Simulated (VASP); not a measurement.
# GW on MoS2, part 4 of 5

How does the gap of MoS2 change from the starting functional to GW? The cell has space group P6_3/mmc. The start is a cell from a database of measured crystal structures.

VASP 6.6.1, plane waves and PAW; the level of theory is named at each step.

So far, quasiparticle gap on the mesh (eV): step 5 (evGW0) 1.79. Also gap on the k-mesh (eV): step 4 (empty bands, functional LDA) 0.935.

The database entry behind the starting cell differs from later determinations by our own check (about 0.3 % long), so it need not match the best structure at ambient conditions.

## (6) evGW

This step: evGW on LDA, no spin polarisation; plane waves and PAW (Mo_sv_GW, S_GW) (VASP 6.6.1).

The levels are updated in both G and W; wider gaps weaken the screening and open the gap further.

The input, INCAR:

```
SYSTEM = MoS2
PREC = Accurate
ENCUT = 370
ISMEAR = 0
SIGMA = 0.01
LREAL = .FALSE.
GGA = CA
NBANDS = 448
LASPH = .TRUE.
ALGO = EVGW
NELMGW = 4
ENCUTGW = 150
NOMEGA = 48
PRECFOCK = Fast
NBANDSGW = 36
LWAVE = .FALSE.
LCHARG = .FALSE.
```

The input, POSCAR:

```
MoS2
1.0
    3.1690000000      0.0000000000      0.0000000000
   -1.5845000000      2.7444345046      0.0000000000
    0.0000000000      0.0000000000     12.3240000000
Mo S
2 4
Direct
    0.3333333333      0.6666666667      0.2500000000
    0.6666666667      0.3333333333      0.7500000000
    0.3333333333      0.6666666667      0.6247813319
    0.6666666667      0.3333333333      0.1247813319
    0.3333333333      0.6666666667      0.8752186681
    0.6666666667      0.3333333333      0.3752186681
```

The input, KPOINTS:

```
Automatic mesh
0
Gamma
3 3 1
0 0 0
```

PAW data sets: Mo_sv_GW and S_GW (LDA family, release 64).

Command:

```
> mpirun -np 4 vasp_std
```

The program printed:

```text
[banner, memory and clock lines left out]
running    4 mpi-ranks, on    1 nodes
 distrk:  each k-point on    4 cores,    1 groups
 distr:  one band on    1 cores,    4 groups

 POSCAR found type information on POSCAR MoS
 POSCAR found :  2 types and       6 ions
 [... a notice as in an earlier step ...]

 LDA part: xc-table for (Slater(with rela. corr.)+CA(PZ))
 , standard interpolation
 found WAVECAR, reading the header
 POSCAR, INCAR and KPOINTS ok, starting setup
 FFT: planning ... GRIDC
 FFT: planning ... GRID_SOFT
 FFT: planning ... GRID
 reading WAVECAR
 the WAVECAR file was read successfully
 initial charge from wavefunction
 available memory per node:     97.71 GB, setting MAXMEM to    100059

 The Fermi energy was updated, please check that it is located mid-gap
 values below the HOMO (VB) or above the LUMO (CB) will cause erroneous energies
 E-fermi :   7.7928

 calculate exact exchange contribution
 the WAVEDER file was read successfully
 [... a notice as in an earlier step ...]

energies w=
    0.000    0.000    0.920    0.000    1.837    0.000    2.746    0.000
    3.644    0.000    4.529    0.000    5.400    0.000    6.254    0.000
    7.093    0.000    7.916    0.000    8.724    0.000    9.519    0.000
   10.303    0.000   11.078    0.000   11.846    0.000   12.610    0.000
   13.373    0.000   14.139    0.000   14.910    0.000   15.691    0.000
   16.486    0.000   17.298    0.000   18.134    0.000   18.999    0.000
   19.898    0.000   20.839    0.000   21.832    0.000   22.884    0.000
   24.009    0.000   25.221    0.000   26.538    0.000   27.978    0.000
   29.571    0.000   31.351    0.000   33.360    0.000   35.655    0.000
   38.312    0.000   41.437    0.000   45.173    0.000   49.730    0.000
   55.423    0.000   62.742    0.000   72.499    0.000   86.146    0.000
  106.547    0.000  140.265    0.000  206.362    0.000  393.279    0.000
 responsefunction array rank=     468
 LDA part: xc-table for (Slater(with rela. corr.)+CA(PZ))
 , standard interpolation

 min. memory requirement per mpi rank    272.6 MB, per node   1090.3 MB

 allocating  12 responsefunctions rank=   468
 shmem allocating  48 responsefunctions rank=   468
 response function shared by NCSHMEM nodes    1
 Doing           12  frequencies on each core in blocks of           48
NQ=   1    0.0000    0.0000    0.0000,
|.........|.........|.........|.........|.........|.........|.........|.........
 performed        294000 updates of chi_q(r,r)
 total number of BLAS operations        504.65 Gflops
NQ=   2    0.3333   -0.0000    0.0000,
|.........|.........|.........|.........|.........|.........|.........|.........
 performed        781000 updates of chi_q(r,r)
 total number of BLAS operations       1287.88 Gflops
NQ=   3    0.3333    0.3333    0.0000,
|.........|.........|.........|.........|.........|.........|.........|.........
 performed       1139000 updates of chi_q(r,r)
 total number of BLAS operations       1908.49 Gflops
 resolving degeneracies of screened two electron integrals

 calculate QP shifts <psi_nk| G(iteration)W_0 |psi_nk>: iteration 1
 allocating  12 responsefunctions rank=   468
 shmem allocating  48 responsefunctions rank=   468
 response function shared by NCSHMEM nodes    1
 Doing           12  frequencies on each core in blocks of           48
NQ=   1    0.0000    0.0000    0.0000,
|.........|.........|.........|.........|.........|.........|.........|.........
 performed        294000 updates of chi_q(r,r)
 total number of BLAS operations        504.65 Gflops
NQ=   2    0.3333   -0.0000    0.0000,
|.........|.........|.........|.........|.........|.........|.........|.........
 performed        781000 updates of chi_q(r,r)
 total number of BLAS operations       1287.88 Gflops
NQ=   3    0.3333    0.3333    0.0000,
|.........|.........|.........|.........|.........|.........|.........|.........
 performed       1139000 updates of chi_q(r,r)
 total number of BLAS operations       1908.49 Gflops
 resolving degeneracies of screened two electron integrals

 calculate QP shifts <psi_nk| G(iteration)W_0 |psi_nk>: iteration 2
 allocating  12 responsefunctions rank=   468
 shmem allocating  48 responsefunctions rank=   468
 response function shared by NCSHMEM nodes    1
 Doing           12  frequencies on each core in blocks of           48
NQ=   1    0.0000    0.0000    0.0000,
|.........|.........|.........|.........|.........|.........|.........|.........
 performed        294000 updates of chi_q(r,r)
 total number of BLAS operations        504.65 Gflops
NQ=   2    0.3333   -0.0000    0.0000,
|.........|.........|.........|.........|.........|.........|.........|.........
 performed        781000 updates of chi_q(r,r)
 total number of BLAS operations       1287.88 Gflops
NQ=   3    0.3333    0.3333    0.0000,
|.........|.........|.........|.........|.........|.........|.........|.........
 performed       1139000 updates of chi_q(r,r)
 total number of BLAS operations       1908.49 Gflops
 resolving degeneracies of screened two electron integrals

 calculate QP shifts <psi_nk| G(iteration)W_0 |psi_nk>: iteration 3
 allocating  12 responsefunctions rank=   468
 shmem allocating  48 responsefunctions rank=   468
 response function shared by NCSHMEM nodes    1
 Doing           12  frequencies on each core in blocks of           48
NQ=   1    0.0000    0.0000    0.0000,
|.........|.........|.........|.........|.........|.........|.........|.........
 performed        294000 updates of chi_q(r,r)
 total number of BLAS operations        504.65 Gflops
NQ=   2    0.3333   -0.0000    0.0000,
|.........|.........|.........|.........|.........|.........|.........|.........
 performed        781000 updates of chi_q(r,r)
 total number of BLAS operations       1287.88 Gflops
NQ=   3    0.3333    0.3333    0.0000,
|.........|.........|.........|.........|.........|.........|.........|.........
 performed       1139000 updates of chi_q(r,r)
 total number of BLAS operations       1908.49 Gflops
 resolving degeneracies of screened two electron integrals

 calculate QP shifts <psi_nk| G(iteration)W_0 |psi_nk>: iteration 4
 entering main loop
```

Elapsed: 3.7 min, on 4 MPI ranks of Intel Xeon 6975P-C (Granite Rapids), shared host; peak memory 1.5 GiB.

From OUTCAR (step 6):

```text
   NELECT =      52.0000    total number of electrons

 E-fermi :   7.7928

 QP shifts <psi_nk| G(iteration)W_0 |psi_nk>: iteration 2
 k-point   1 :       0.0000    0.0000    0.0000
  band No. old QP-enery  QP-energies   sigma(KS)   T+V_ion+V_H  V^pw_x(r,r')   Z            occupation Imag(sigma)
    ...
     23       4.8941       4.8471     -16.4538      21.2866     -18.0580       0.7669       2.0000       0.2338
     24       5.6513       5.5596     -14.4571      19.9895     -16.4516       0.7713       2.0000       0.2406
     25       6.1172       6.1087     -15.4252      21.5314     -16.3228       0.7693       2.0000       0.1839
     26       7.3119       7.3141     -16.4023      23.7171     -17.0296       0.7675       2.0000       0.1406
     27      10.0056      10.1134     -14.9951      25.1407     -10.6259       0.7702       0.0000      -0.2624
     28      10.0056      10.1134     -14.9951      25.1407     -10.6259       0.7702       0.0000      -0.2624
     29      10.0175      10.1246     -14.9074      25.0640     -10.5425       0.7699       0.0000      -0.2622
     30      10.0175      10.1246     -14.9074      25.0640     -10.5425       0.7699       0.0000      -0.2622
    ...

 k-point   2 :       0.3333   -0.0000    0.0000
  band No. old QP-enery  QP-energies   sigma(KS)   T+V_ion+V_H  V^pw_x(r,r')   Z            occupation Imag(sigma)
    ...
     23       4.9518       4.8866     -15.4819      20.3487     -17.3673       0.7671       2.0000       0.2542
     24       4.8534       4.7587     -14.6488      19.3784     -16.7742       0.7654       2.0000       0.2685
     25       5.3788       5.3517     -15.2031      20.5467     -16.4646       0.7705       2.0000       0.2203
     26       5.6593       5.6375     -15.5990      21.2300     -16.7803       0.7692       2.0000       0.2077
     27       9.3373       9.4468     -15.3804      24.8607     -11.0626       0.7661       0.0000      -0.2660
     28       9.5381       9.6572     -16.2673      25.9619     -11.9251       0.7613       0.0000      -0.2672
     29       9.6881       9.8092     -16.3633      26.2110     -11.9685       0.7594       0.0000      -0.2757
     30      10.1033      10.2205     -16.0865      26.3438     -11.5592       0.7606       0.0000      -0.3076
    ...

 QP shifts <psi_nk| G(iteration)W_0 |psi_nk>: iteration 3
 k-point   1 :       0.0000    0.0000    0.0000
  band No. old QP-enery  QP-energies   sigma(KS)   T+V_ion+V_H  V^pw_x(r,r')   Z            occupation Imag(sigma)
    ...
     23       4.8471       4.8325     -16.4585      21.2866     -18.0580       0.7694       2.0000       0.2286
     24       5.5596       5.5384     -14.4573      19.9895     -16.4516       0.7741       2.0000       0.2365
     25       6.1087       6.1039     -15.4289      21.5314     -16.3228       0.7718       2.0000       0.1797
     26       7.3141       7.3118     -16.4060      23.7171     -17.0296       0.7699       2.0000       0.1377
     27      10.1134      10.1307     -15.0048      25.1407     -10.6259       0.7721       0.0000      -0.2588
     28      10.1134      10.1307     -15.0048      25.1407     -10.6259       0.7721       0.0000      -0.2588
     29      10.1246      10.1418     -14.9171      25.0640     -10.5425       0.7718       0.0000      -0.2585
     30      10.1246      10.1418     -14.9171      25.0640     -10.5425       0.7718       0.0000      -0.2585
    ...

 QP shifts <psi_nk| G(iteration)W_0 |psi_nk>: iteration 4
 k-point   1 :       0.0000    0.0000    0.0000
  band No. old QP-enery  QP-energies   sigma(KS)   T+V_ion+V_H  V^pw_x(r,r')   Z            occupation Imag(sigma)
    ...
     23       4.8325       4.8286     -16.4592      21.2866     -18.0580       0.7700       2.0000       0.2276
     24       5.5384       5.5332     -14.4579      19.9895     -16.4516       0.7746       2.0000       0.2356
     25       6.1039       6.1025     -15.4293      21.5314     -16.3228       0.7723       2.0000       0.1789
     26       7.3118       7.3109     -16.4064      23.7171     -17.0296       0.7704       2.0000       0.1372
     27      10.1307      10.1335     -15.0064      25.1407     -10.6259       0.7725       0.0000      -0.2581
     28      10.1307      10.1335     -15.0064      25.1407     -10.6259       0.7725       0.0000      -0.2581
     29      10.1418      10.1446     -14.9187      25.0640     -10.5425       0.7725       0.0000      -0.2578
     30      10.1418      10.1446     -14.9187      25.0640     -10.5425       0.7725       0.0000      -0.2578
    ...

[... 12 parts as in an earlier step ...]

[... 6 further parts left out ...]
```

Numbers from this step:

```
quasiparticle gap on the mesh                 : 1.829 eV
smallest direct quasiparticle gap on the mesh : 2.426 eV
```

QP gap by iteration, by row:

```
iteration  gap (eV)  direct gap (eV)
        1     1.685            2.282
        2     1.802            2.397
        3     1.824             2.42
        4     1.829            2.426
```

GW takes the gap from 0.935 to 1.829 eV. That is +41 meV against evGW0 on LDA. The last pass still moved it by +5 meV. The mesh misses a band edge: at the starting level the path gave a gap 0.09 eV smaller. Spin-orbit coupling is left out. The value holds for 448 bands, ENCUTGW = 150 eV and this mesh, and isn't shown to be converged in them. VASP warns that the automatic setting of its frequency mesh failed and advises more k points, so the value is in doubt.

## (7) Orbitals for another starting point

This step: LDA, no spin polarisation; plane waves and PAW (Mo_sv_GW, S_GW) (VASP 6.6.1).

A hybrid converges faster from good orbitals, so a cheap LDA run writes WAVECAR first.

The input, INCAR:

```
SYSTEM = MoS2
PREC = Accurate
ENCUT = 370
EDIFF = 1E-05
NELM = 100
ISMEAR = 0
SIGMA = 0.01
LREAL = .FALSE.
ALGO = Normal
GGA = CA
NBANDS = 32
LASPH = .TRUE.
LORBIT = 11
LWAVE = .TRUE.
LCHARG = .FALSE.
NCORE = 4
```

POSCAR is that of step 6.

KPOINTS is that of step 6.

Command:

```
> mpirun -np 4 vasp_std
```

The program printed:

```text
[banner, memory and clock lines left out]
running    4 mpi-ranks, on    1 nodes
 distrk:  each k-point on    4 cores,    1 groups
 distr:  one band on    4 cores,    1 groups

 POSCAR found type information on POSCAR MoS
 POSCAR found :  2 types and       6 ions
 LDA part: xc-table for (Slater(with rela. corr.)+CA(PZ))
 , standard interpolation
 POSCAR, INCAR and KPOINTS ok, starting setup
 FFT: planning ... GRIDC
 FFT: planning ... GRID_SOFT
 FFT: planning ... GRID
 WAVECAR not read
 entering main loop
       N       E                     dE             d eps       ncg     rms          rms(c)
[... 1 cycle as in an earlier step ...]
DAV:   2    -0.242624264328E+02   -0.38496E+03   -0.37621E+03   288   0.499E+02
DAV:   3    -0.558798739042E+02   -0.31617E+02   -0.31446E+02   296   0.125E+02
[... 1 cycle as in an earlier step ...]
DAV:   5    -0.571994383278E+02   -0.82898E-01   -0.82877E-01   336   0.606E+00    0.146E+01
DAV:   6    -0.522123830796E+02    0.49871E+01   -0.49347E+01   320   0.465E+01    0.748E+00
DAV:   7    -0.506062641036E+02    0.16061E+01   -0.10442E+01   328   0.233E+01    0.417E+00
[... 1 cycle as in an earlier step ...]
DAV:   9    -0.505136088585E+02   -0.62446E-03   -0.88489E-02   328   0.159E+00    0.449E-01
DAV:  10    -0.505110303277E+02    0.25785E-02   -0.15392E-02   336   0.110E+00    0.168E-01
DAV:  11    -0.505109843784E+02    0.45949E-04   -0.20850E-03   328   0.378E-01    0.665E-02
DAV:  12    -0.505108772496E+02    0.10713E-03   -0.40867E-04   304   0.141E-01    0.998E-03
DAV:  13    -0.505108809178E+02   -0.36682E-05   -0.41697E-05   232   0.327E-02
   1 F= -.50510881E+02 E0= -.50510881E+02  d E =-.362879E-58
 writing wavefunctions
```

Run time: 3.4 s. Hardware: 4 MPI ranks; peak memory 0.45 GiB; 11 s of CPU time.

Parts of OUTCAR (step 7):

```text
   NELECT =      52.0000    total number of electrons

 E-fermi :   7.4383

 k-point     1 :       0.0000    0.0000    0.0000
  band No.  band energies     occupation
    ...
     22       5.0387      2.00000
     23       5.0387      2.00000
     24       6.0876      2.00000
     25       6.1407      2.00000
     26       7.3255      2.00000
     27       9.3638      0.00000
     28       9.3748      0.00000
     29       9.3808      0.00000
     30       9.4008      0.00000
     31       9.6198      0.00000
    ...

  Total       -2.8391986     -2.8391986     -1.2937655      0.0000000     -0.0000000      0.0000000
  in kB      -42.4404085    -42.4404085    -19.3392369      0.0000000     -0.0000000      0.0000000
  external PRESSURE =     -34.7400180 kB  Pullay stress =       0.0000000 kB

 POSITION                                       TOTAL-FORCE (eV/Angst)
 -----------------------------------------------------------------------------------
     -0.00000      1.82962      3.08100         0.000000     -0.000000      0.000000
      1.58450      0.91481      9.24300        -0.000000      0.000000      0.000000
     -0.00000      1.82962      7.69981         0.000000     -0.000000      0.254031
      1.58450      0.91481      1.53781        -0.000000      0.000000      0.254031
     -0.00000      1.82962     10.78619         0.000000      0.000000     -0.254031
      1.58450      0.91481      4.62419        -0.000000      0.000000     -0.254031
 -----------------------------------------------------------------------------------
    total drift:                               -0.000000      0.000000     -0.000000

  FREE ENERGIE OF THE ION-ELECTRON SYSTEM (eV)
  ---------------------------------------------------
  free  energy   TOTEN  =       -50.5108809178 eV

  energy  without entropy=      -50.5108809178  energy(sigma->0) =      -50.51088092

[... 9 parts as in an earlier step ...]

[... 5 further parts left out ...]
```

This step gave:

- Fermi energy: 7.438 eV
- pressure: -3.474 GPa
- gap on the k-mesh: 0.9355 eV

The run ends at a pressure of -3.47 GPa, with forces up to 0.25 eV/Å.

## Correction: the frequency grid was too coarse

The main run discussed here is from an earlier part, so its input isn't shown above.

Before these numbers are used, one warning in the log of the run of evGW0 on LDA for MoS2 with 448 bands and a gap of 1.787 eV needs an answer:

```text
 -----------------------------------------------------------------------------
|                                                                             |
|           W    W    AA    RRRRR   N    N  II  N    N   GGGG   !!!           |
|           W    W   A  A   R    R  NN   N  II  NN   N  G    G  !!!           |
|           W    W  A    A  R    R  N N  N  II  N N  N  G       !!!           |
|           W WW W  AAAAAA  RRRRR   N  N N  II  N  N N  G  GGG   !            |
|           WW  WW  A    A  R   R   N   NN  II  N   NN  G    G                |
|           W    W  A    A  R    R  N    N  II  N    N   GGGG   !!!           |
|                                                                             |
|     Automatic setting of frequency mesh for GW failed. Frequency mesh       |
|     properly not suitable for determining QP energies. Consider             |
|     increasing number of kpoints.                                           |
|                                                                             |
 -----------------------------------------------------------------------------
```

The input set NOMEGA = 48 and nothing else about the grid, which reaches 393 eV with a spacing of 0.78 eV near 10 eV. Its first step, 0.92 eV, is too large beside a starting gap of 0.94 eV. The warning suggests more k points, but the grid itself can be refined on the same mesh. Unless CSHIFT is set, fewer frequencies also mean a wider broadening of the response, and a wide broadening shifts the quasiparticle levels.

The cure is more frequencies, with the end of the grid's dense part (OMEGAMAX) set by hand. CSHIFT is fixed as well, or the broadening would change with every grid. After a fresh ground state and empty bands, the GW step runs with these changes:

```diff
-NOMEGA = 48
+NOMEGA = 384
+MAXMEM = 1400
+OMEGAMAX = 30
+CSHIFT = 0.2
```

MAXMEM only caps each rank's memory. Started by `mpirun -np 16 vasp_std`, it gives these band edges in OUTCAR:

```text
 k-point   1 :       0.0000    0.0000    0.0000
  band No. old QP-enery  QP-energies   sigma(KS)   T+V_ion+V_H  V^pw_x(r,r')   Z            occupation Imag(sigma)
    ...
     26       7.4071       7.4091     -16.3073      23.7171     -17.0296       0.7441       2.0000       0.0175
    ...
 k-point   3 :       0.3333    0.3333    0.0000
  band No. old QP-enery  QP-energies   sigma(KS)   T+V_ion+V_H  V^pw_x(r,r')   Z            occupation Imag(sigma)
    ...
     27       8.9853       8.9900     -16.8214      25.8131     -12.2702       0.7281       0.0000      -0.0480
```

One finer run alone wouldn't show convergence, so it is part of a series:

| run | NOMEGA | OMEGAMAX (eV) | CSHIFT (eV) | spacing near 10 eV (eV) | grid warning | gap (eV) | wall time |
| --- | --- | --- | --- | --- | --- | --- | --- |
| first run | 48 | default | default | 0.78 | yes | 1.787 | 4.5 min |
| the same again | 48 | default | default | 0.78 | yes | 1.788 | 6.7 min |
| test | 192 | 30 | 0.4 | 0.31 | no | 1.602 | 5 min |
| test | 192 | 30 | 0.2 | 0.31 | no | 1.584 | 4 min |
| rerun | 384 | 30 | 0.2 | 0.15 | no | 1.581 | 6.8 min |

Doubling the grid from 192 to 384 points moves the gap by 3 meV, and the warning is gone. Halving the broadening from 0.4 to 0.2 eV moves it by 18 meV. That leaves about 0.02 eV of doubt from the frequency integration. The first run was on 4 MPI ranks of Intel Xeon 6975P-C (Granite Rapids), shared host. The new runs used another build of VASP 6.6.1, on 16 MPI ranks of AMD EPYC (Zen 4) in a virtual machine, shared host.

Each of these GW runs was repeated in this way:

| run | first gap (eV) | rerun (eV) | change (eV) | direct gap (eV) | NOMEGA | last doubling (eV) | wall time, on various hosts |
| --- | --- | --- | --- | --- | --- | --- | --- |
| evGW0 on LDA | 1.787 | 1.581 | -0.206 | 2.377 → 2.164 | 48 → 384 | -0.003 | 4.5 min (4 ranks) → 6.8 min (16 ranks) |
| evGW on LDA (step 6) | 1.829 | 1.666 | -0.163 | 2.426 → 2.258 | 48 → 384 | -0.007 | 3.7 min (4 ranks) → 5.3 min (16 ranks) |

The coarse grids put every gap too high, by 0.16 to 0.21 eV. The reruns' values replace them. The error isn't the same in every run: differences between these gaps change by up to 0.04 eV, so comparisons between the runs should be read from the reruns too. Anything else that rests on VASP's first quasiparticle levels still carries the first grid's error. The reruns keep the bands, response cutoff and k mesh of the first, so they say nothing about convergence in those.

(Continued in part 5 of 5.)

[Lines on the potential files, build, host, timing and source positions are cut from VASP's logs without a mark.]

[Logs are printed without paths, hosts, clocks, repeated set-up lines and the standing remarks that a program may print on its own settings, such as how far it seeks lower states.]

[Hosts, paths, dates, database ids (printed as entryN), source tags and the programs' standing remarks are cut or masked in the printed files.]

[Pressures printed for these runs are not shown converged in the cutoff: they can be off by several GPa and have the wrong sign.]
